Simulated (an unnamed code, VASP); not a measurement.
# Te2Mo: VASP beside the unnamed code

Aim: how closely do two programs agree when they are given the same cell, functional and k mesh? The cell is taken from a series of runs on this material, whose earlier steps may have relaxed, scaled, displaced or heated it; both programs get it as it stands.

Program: the unnamed code. Level of theory: plane waves, with VASP 6.6.1 beside it; PBE0 form with 30 % exact exchange with an exact-exchange share of 0.3. Results are calculated unless marked as measured.

## 1. Set-up

The structure is hexagonal, space group P6_3/mmc (No. 194). The conventional cell has a = 3.518 Å, b = 3.518 Å, c = 13.974 Å, α = 90.00°, β = 90.00°, γ = 120.00°. Nearest to Te lie 3 Mo at 2.72 Å. Mo has 6 Te at 2.72 Å nearest. Farther neighbours and most contacts between anions are not listed.

Structure file:

```
Te Mo
1.0
     3.51820    0.00000    0.00000
    -1.75910    3.04685    0.00000
     0.00000    0.00000   13.97360
Te Mo
4 2
Cartesian
  0.0000 2.0312 8.6776
  1.7591 1.0156 1.6908
  0.0000 2.0312 12.2828
  1.7591 1.0156 5.2960
  0.0000 2.0312 3.4934
  1.7591 1.0156 10.4802
```

## 2. VASP: G0W0 gap, PBE0 form with 30 % exact exchange with an exact-exchange share of 0.3

Quasiparticle shifts depend on high empty states and on the cores, so they are the hardest test of two PAW sets.

Lines of VASP's logs that name or quote its potential files are left out.

The run reads the wave functions of an earlier VASP run, which isn't shown here.

The input, INCAR:

```
SYSTEM = Te2Mo
PREC = Accurate
ENCUT = 370
ISMEAR = 0
SIGMA = 0.01
LREAL = .FALSE.
LHFCALC = .TRUE.
AEXX = 0.3
GGA = PE
LASPH = .TRUE.
NBANDS = 656
PRECFOCK = Fast
ALGO = EVGW0
NELMGW = 1
ENCUTGW = 150
NOMEGA = 64
NBANDSGW = 48
LWAVE = .FALSE.
LCHARG = .FALSE.
```

The input, POSCAR:

```
Te2Mo
1.0
    3.5182000000      0.0000000000      0.0000000000
   -1.7591000000      3.0468505756      0.0000000000
    0.0000000000      0.0000000000     13.9736000000
Te Mo
4 2
Direct
    0.3333333333      0.6666666667      0.6210000000
    0.6666666667      0.3333333333      0.1210000000
    0.3333333333      0.6666666667      0.8790000000
    0.6666666667      0.3333333333      0.3790000000
    0.3333333333      0.6666666667      0.2500000000
    0.6666666667      0.3333333333      0.7500000000
```

The input, KPOINTS:

```
Automatic mesh
0
Gamma
6 6 2
0 0 0
```

Potentials, in the order of the species: Te_GW and Mo_sv_GW (PBE family, release 64).

Started as:

```bash
> mpirun -np 16 vasp_std
```

Numbers of over 12 decimals in the logs are rounded to 6 here.

Log:

```text
[banner, memory and clock lines left out]
running   16 mpi-ranks, on    1 nodes
 distrk:  each k-point on   16 cores,    1 groups
 distr:  one band on    1 cores,   16 groups

 POSCAR found type information on POSCAR TeMo
 POSCAR found :  2 types and       6 ions
|                                                                             |
|           W    W    AA    RRRRR   N    N  II  N    N   GGGG   !!!           |
|           W    W   A  A   R    R  NN   N  II  NN   N  G    G  !!!           |
|           W    W  A    A  R    R  N N  N  II  N N  N  G       !!!           |
|           W WW W  AAAAAA  RRRRR   N  N N  II  N  N N  G  GGG   !            |
|           WW  WW  A    A  R   R   N   NN  II  N   NN  G    G                |
|           W    W  A    A  R    R  N    N  II  N    N   GGGG   !!!           |
|                                                                             |
|     For optimal performance we recommend to set                             |
|       NCORE = 2 up to number-of-cores-per-socket                            |
|     NCORE specifies how many cores store one orbital (NPAR=cpu/NCORE).      |
|     This setting can greatly improve the performance of VASP for DFT.       |
|     The default, NCORE=1 might be grossly inefficient on modern             |
|     multi-core architectures or massively parallel machines. Do your [...]  |
|     Unfortunately you need to use the default for GW and RPA                |
|     calculations (for HF NCORE is supported but not extensively tested      |
|     yet).                                                                   |
|                                                                             |

|                                                                             |
|           W    W    AA    RRRRR   N    N  II  N    N   GGGG   !!!           |
|           W    W   A  A   R    R  NN   N  II  NN   N  G    G  !!!           |
|           W    W  A    A  R    R  N N  N  II  N N  N  G       !!!           |
|           W WW W  AAAAAA  RRRRR   N  N N  II  N  N N  G  GGG   !            |
|           WW  WW  A    A  R   R   N   NN  II  N   NN  G    G                |
|           W    W  A    A  R    R  N    N  II  N    N   GGGG   !!!           |
|                                                                             |
|     The default for ENCUTGWSOFT is different in this version of VASP.       |
|     please manually set ENCUTGWSOFT =150 in the INCAR file.                 |
|                                                                             |

 LDA part: xc-table for (Slater+PW92), standard interpolation
 found WAVECAR, reading the header
 POSCAR, INCAR and KPOINTS ok, starting setup
 FFT: planning ... GRIDC
 FFT: planning ... GRID_SOFT
 FFT: planning ... GRID
 reading WAVECAR
 the WAVECAR file was read successfully
 initial charge from wavefunction

 The Fermi energy was updated, please check that it is located mid-gap
 values below the HOMO (VB) or above the LUMO (CB) will cause erroneous energies
 E-fermi :   8.3961

 calculate exact exchange contribution
 the WAVEDER file was read successfully
energies w=
    0.000    0.000    0.951    0.000    1.899    0.000    2.844    0.000
    3.783    0.000    4.714    0.000    5.635    0.000    6.547    0.000
    7.448    0.000    8.336    0.000    9.213    0.000   10.078    0.000
   10.931    0.000   11.774    0.000   12.605    0.000   13.427    0.000
   14.240    0.000   15.045    0.000   15.844    0.000   16.638    0.000
   17.428    0.000   18.217    0.000   19.005    0.000   19.794    0.000
   20.587    0.000   21.385    0.000   22.190    0.000   23.004    0.000
   23.829    0.000   24.669    0.000   25.525    0.000   26.401    0.000
   27.300    0.000   28.225    0.000   29.180    0.000   30.170    0.000
   31.199    0.000   32.272    0.000   33.396    0.000   34.577    0.000
   35.824    0.000   37.146    0.000   38.554    0.000   40.059    0.000
   41.676    0.000   43.423    0.000   45.322    0.000   47.395    0.000
   49.675    0.000   52.198    0.000   55.011    0.000   58.172    0.000
   61.756    0.000   65.857    0.000   70.602    0.000   76.161    0.000
   82.765    0.000   90.743    0.000  100.569    0.000  112.969    0.000
  129.091    0.000  150.885    0.000  181.936    0.000  229.644    0.000
 responsefunction array rank=     640
 LDA part: xc-table for (Slater+PW92), standard interpolation

 allocating   4 responsefunctions rank=   640
 shmem allocating  64 responsefunctions rank=   640
 response function shared by NCSHMEM nodes    1
 Doing            4  frequencies on each core in blocks of           64
NQ=   1    0.0000    0.0000    0.0000,
|.........|.........|.........|.........|.........|.........|.........|.........
 performed       3240000 updates of chi_q(r,r)
 total number of BLAS operations      10584.93 Gflops
NQ=   2    0.1667    0.0000    0.0000,
|.........|.........|.........|.........|.........|.........|.........|.........
 performed       9377000 updates of chi_q(r,r)
 total number of BLAS operations      30444.98 Gflops
NQ=   3    0.3333    0.0000    0.0000,
|.........|.........|.........|.........|.........|.........|.........|.........
 performed      15514000 updates of chi_q(r,r)
 total number of BLAS operations      50055.99 Gflops
NQ=   4    0.5000    0.0000    0.0000,
|.........|.........|.........|.........|.........|.........|.........|.........
 performed      20013000 updates of chi_q(r,r)
 total number of BLAS operations      63451.31 Gflops
NQ=   5    0.1667    0.1667    0.0000,
|.........|.........|.........|.........|.........|.........|.........|.........
 performed      26150000 updates of chi_q(r,r)
 total number of BLAS operations      82630.31 Gflops
NQ=   6    0.3333    0.1667    0.0000,
|.........|.........|.........|.........|.........|.........|.........|.........
 performed      33042000 updates of chi_q(r,r)
 total number of BLAS operations     103623.00 Gflops
NQ=   7    0.3333    0.3333    0.0000,
|.........|.........|.........|.........|.........|.........|.........|.........
 performed      36912000 updates of chi_q(r,r)
 total number of BLAS operations     114993.05 Gflops
NQ=   8    0.0000    0.0000    0.5000,
|.........|.........|.........|.........|.........|.........|.........|.........
 performed      40152000 updates of chi_q(r,r)
 total number of BLAS operations     125611.14 Gflops
NQ=   9    0.1667    0.0000    0.5000,
|.........|.........|.........|.........|.........|.........|.........|.........
 performed      46289000 updates of chi_q(r,r)
 total number of BLAS operations     145471.18 Gflops
NQ=  10    0.3333    0.0000    0.5000,
|.........|.........|.........|.........|.........|.........|.........|.........
 performed      52426000 updates of chi_q(r,r)
 total number of BLAS operations     164958.27 Gflops
NQ=  11    0.5000    0.0000    0.5000,
|.........|.........|.........|.........|.........|.........|.........|.........
 performed      56925000 updates of chi_q(r,r)
 total number of BLAS operations     178265.89 Gflops
NQ=  12    0.1667    0.1667    0.5000,
|.........|.........|.........|.........|.........|.........|.........|.........
 performed      63062000 updates of chi_q(r,r)
 total number of BLAS operations     198125.93 Gflops
NQ=  13    0.3333    0.1667    0.5000,
|.........|.........|.........|.........|.........|.........|.........|.........
 performed      69954000 updates of chi_q(r,r)
 total number of BLAS operations     218914.97 Gflops
NQ=  14    0.3333    0.3333    0.5000,
|.........|.........|.........|.........|.........|.........|.........|.........
 performed      73824000 updates of chi_q(r,r)
 total number of BLAS operations     230060.99 Gflops
 resolving degeneracies of screened two electron integrals

 calculate QP shifts <psi_nk| G(iteration)W_0 |psi_nk>: iteration 1
 entering main loop
```

OUTCAR, selected parts (step 2):

```text
ion  position               nearest neighbor table
   1  0.333  0.667  0.621-   6 2.72   6 2.72   6 2.72   3 3.61
   2  0.667  0.333  0.121-   5 2.72   5 2.72   5 2.72   4 3.61
   3  0.333  0.667  0.879-   6 2.72   6 2.72   6 2.72   1 3.61
   4  0.667  0.333  0.379-   5 2.72   5 2.72   5 2.72   2 3.61
   5  0.333  0.667  0.250-   2 2.72   4 2.72   2 2.72   4 2.72   2 2.72   4 2.72
   6  0.667  0.333  0.750-   1 2.72   3 2.72   1 2.72   3 2.72   1 2.72   3 2.72

  LATTYP: Found a hexagonal cell.
 ALAT       =     3.5182000000
 C/A-ratio  =     3.9718037633

 Subroutine GETGRP returns: Found 24 space group operations
 (whereof 12 operations were pure point group operations)

The static configuration has the point symmetry D_3d.
 The point group associated with its full space group is D_6h.

 Found     14 irreducible k-points:

   k-points           NKPTS =     14   k-points in BZ     NKDIM =     72   number of bands    NBANDS=    656

   dimension x,y,z NGX =    24 NGY =   24 NGZ =   90
   dimension x,y,z NGXF=    48 NGYF=   48 NGZF=  180

   ENCUT  =  370.0 eV  27.19 Ry    5.21 a.u.   5.52  5.52 21.92*2*pi/ulx,y,z

   NELECT =      52.0000    total number of electrons

  energy-cutoff  :      370.00
  volume of cell :      149.79
      direct lattice vectors                 reciprocal lattice vectors
     3.518200000  0.000000000  0.000000000     0.284236257  0.164103880  0.000000000
    -1.759100000  3.046850576  0.000000000     0.000000000  0.328207759  0.000000000
     0.000000000  0.000000000 13.973600000     0.000000000  0.000000000  0.071563520

 k-points in reciprocal lattice and weights: Automatic mesh
   0.00000000  0.00000000  0.00000000       0.014
   0.16666667  0.00000000  0.00000000       0.083
   0.33333333  0.00000000  0.00000000       0.083
   0.50000000  0.00000000  0.00000000       0.042
   0.16666667  0.16666667  0.00000000       0.083
   0.33333333  0.16666667  0.00000000       0.167
   0.33333333  0.33333333  0.00000000       0.028
   0.00000000  0.00000000  0.50000000       0.014
   0.16666667  0.00000000  0.50000000       0.083
[...]
0.33333333  0.16666667  0.50000000       0.167
   0.33333333  0.33333333  0.50000000       0.028

 E-fermi :   8.3961

 QP shifts <psi_nk| G(iteration)W_0 |psi_nk>: iteration 1
 for sc-GW calculations column KS-energies equals QP-energies in previous step
 and V_xc(KS)=  KS-energies - (<T + V_ion + V_H > + <T+V_H+V_ion>^1  + <V_x>^1)
 k-point   1 :       0.0000    0.0000    0.0000
  band No.  KS-energies  QP-energies   sigma(KS)   V_xc(KS)     V^pw_x(r,r')   Z            occupation Imag(sigma)
    ...
     23       6.1292       6.6556     -15.6020     -16.2790     -16.4677       0.7774       2.0000       0.1372
     24       6.1292       6.6556     -15.6020     -16.2790     -16.4677       0.7774       2.0000       0.1372
     25       6.8512       7.0609     -11.9575     -12.2172     -12.9512       0.8073       2.0000       0.1299
     26       7.3382       7.7732     -15.2125     -15.7719     -15.5750       0.7774       2.0000       0.0997
     27      11.7675      11.3736     -12.4832     -11.9854      -8.5592       0.7912       0.0000      -0.2236
     28      11.7675      11.3736     -12.4832     -11.9854      -8.5592       0.7912       0.0000      -0.2236
     29      11.9173      11.5025     -12.3753     -11.8511      -8.3945       0.7913       0.0000      -0.2305
     30      11.9173      11.5025     -12.3753     -11.8511      -8.3945       0.7913       0.0000      -0.2305
    ...

 k-point   2 :       0.1667    0.0000    0.0000
  band No.  KS-energies  QP-energies   sigma(KS)   V_xc(KS)     V^pw_x(r,r')   Z            occupation Imag(sigma)
    ...
     23       5.8652       6.2293     -13.1514     -13.6108     -14.2631       0.7927       2.0000       0.1490
     24       6.1467       6.6918     -14.8317     -15.5395     -15.7308       0.7701       2.0000       0.1547
     25       6.8069       7.2737     -14.8623     -15.4645     -15.4870       0.7753       2.0000       0.1221
     26       6.9222       7.1390     -11.9645     -12.2326     -12.9156       0.8083       2.0000       0.1252
     27      10.5919      10.2398     -13.0539     -12.6051      -9.1856       0.7845       0.0000      -0.2131
     28      10.8876      10.6048     -13.4258     -13.0675      -9.5125       0.7892       0.0000      -0.2026
     29      10.9145      10.5398     -13.4711     -12.9905      -9.4683       0.7796       0.0000      -0.2350
     30      11.1609      10.8532     -13.5441     -13.1529      -9.5718       0.7867       0.0000      -0.2114
    ...

 k-point   3 :       0.3333    0.0000    0.0000
  band No.  KS-energies  QP-energies   sigma(KS)   V_xc(KS)     V^pw_x(r,r')   Z            occupation Imag(sigma)
    ...
     23       5.8012       6.3389     -14.2393     -14.9353     -15.2657       0.7726       2.0000       0.1699
     24       6.0486       6.5674     -14.3516     -15.0216     -15.2971       0.7744       2.0000       0.1563
     25       6.2105       6.6289     -13.6220     -14.1548     -14.6868       0.7852       2.0000       0.1517
     26       6.3814       6.8082     -13.9644     -14.5081     -14.9312       0.7851       2.0000       0.1435
     27       9.8412       9.5683     -14.4291     -14.0759     -10.5588       0.7725       0.0000      -0.2033
     28      10.2124       9.9341     -14.6579     -14.2981     -10.8370       0.7733       0.0000      -0.2077
     29      10.4763      10.1713     -14.6133     -14.2180     -10.7030       0.7716       0.0000      -0.2192
     30      10.5176      10.1893     -14.7604     -14.3331     -10.6316       0.7683       0.0000      -0.2378
    ...

 k-point   4 :       0.5000    0.0000    0.0000
  band No.  KS-energies  QP-energies   sigma(KS)   V_xc(KS)     V^pw_x(r,r')   Z            occupation Imag(sigma)
    ...
     23       6.0988       6.4867     -12.8502     -13.3415     -13.7870       0.7895       2.0000       0.1434
     24       6.1766       6.6343     -13.7871     -14.3725     -14.6801       0.7817       2.0000       0.1450
     25       6.5797       6.8772     -12.4433     -12.8150     -13.3849       0.8002       2.0000       0.1320
     26       6.8969       7.1959     -12.8170     -13.1905     -13.6402       0.8006       2.0000       0.1215
     27       9.9956       9.7935     -16.4647     -16.1981     -12.4370       0.7578       0.0000      -0.2184
     28      10.0726       9.8518     -16.2999     -16.0087     -12.2322       0.7582       0.0000      -0.2226
     29      10.2708       9.9821     -15.4373     -15.0588     -11.2161       0.7627       0.0000      -0.2403
     30      10.6707      10.3409     -16.1521     -15.7153     -11.6509       0.7550       0.0000      -0.2735
    ...

[... 4 further parts left out ...]
```

## A fault in the set-up: too few frequencies

The frequency grid of VASP's run of step 2 drew no warning, which doesn't mean that it is fine enough. With NOMEGA = 64 and the range left to VASP, the grid reaches 230 eV, and near 10 eV its points lie 0.87 eV apart. Unless CSHIFT is set, fewer frequencies also mean a wider broadening of the response, and a wide broadening shifts the quasiparticle levels.

The rerun takes more frequencies, sets the end of the grid's dense part (OMEGAMAX), and fixes CSHIFT so that grid and broadening can be tested one at a time. After a fresh ground state and empty bands, the GW step runs with these changes:

```diff
-NOMEGA = 64
+NOMEGA = 384
+MAXMEM = 1400
+OMEGAMAX = 30
+CSHIFT = 0.2
```

MAXMEM only caps each rank's memory. Started by `mpirun -np 16 vasp_std`, it gives these band edges in OUTCAR:

```text
 k-point   1 :       0.0000    0.0000    0.0000
  band No.  KS-energies  QP-energies   sigma(KS)   V_xc(KS)     V^pw_x(r,r')   Z            occupation Imag(sigma)
    ...
     26       7.3382       7.7809     -15.2006     -15.7719     -15.5750       0.7749       2.0000       0.0062
    ...
 k-point   5 :       0.1667    0.1667    0.0000
  band No.  KS-energies  QP-energies   sigma(KS)   V_xc(KS)     V^pw_x(r,r')   Z            occupation Imag(sigma)
    ...
     27       9.4540       9.1512     -13.3123     -12.9259      -9.7686       0.7835       0.0000      -0.0393
```

The series that tests it:

| run | NOMEGA | OMEGAMAX (eV) | CSHIFT (eV) | spacing near 10 eV (eV) | gap (eV) |
| --- | --- | --- | --- | --- | --- |
| first run | 64 | default | default | 0.87 | 1.422 |
| the same again | 64 | default | default | 0.87 | 1.422 |
| test | 192 | 30 | 0.4 | 0.30 | 1.378 |
| test | 192 | 30 | 0.2 | 0.30 | 1.370 |
| rerun | 384 | 30 | 0.2 | 0.15 | 1.370 |

Doubling the grid from 192 to 384 points moves the gap by 1 meV. Halving the broadening from 0.4 to 0.2 eV moves it by 8 meV. That leaves about 0.02 eV of doubt from the frequency integration. Differences are taken before rounding. The first run was on 16 MPI ranks of Intel Xeon 6975P-C (Granite Rapids), shared host. The new runs used another build of VASP 6.6.1, on 16 MPI ranks of AMD EPYC (Zen 4) in a virtual machine, shared host.

The quasiparticle gap on this mesh is 1.37 eV, not 1.42 eV: the first grid put it 0.05 eV (4 %) too high. The smallest direct gap goes from 1.68 to 1.64 eV. Any other number that rests on VASP's first quasiparticle levels is still that of the coarse grid. Convergence in the bands, the response cutoff and the k mesh is a separate matter, which this test doesn't settle.

(Continued in part 2 of 2.)

[Lines on the potential files, build, host, timing and source positions are cut from VASP's logs without a mark.]

[Logs are printed without paths, hosts, clocks, repeated set-up lines and the standing remarks that a program may print on its own settings, such as how far it seeks lower states.]

[Hosts, paths, dates, database ids (printed as entryN), source tags and the programs' standing remarks are cut or masked in the printed files.]
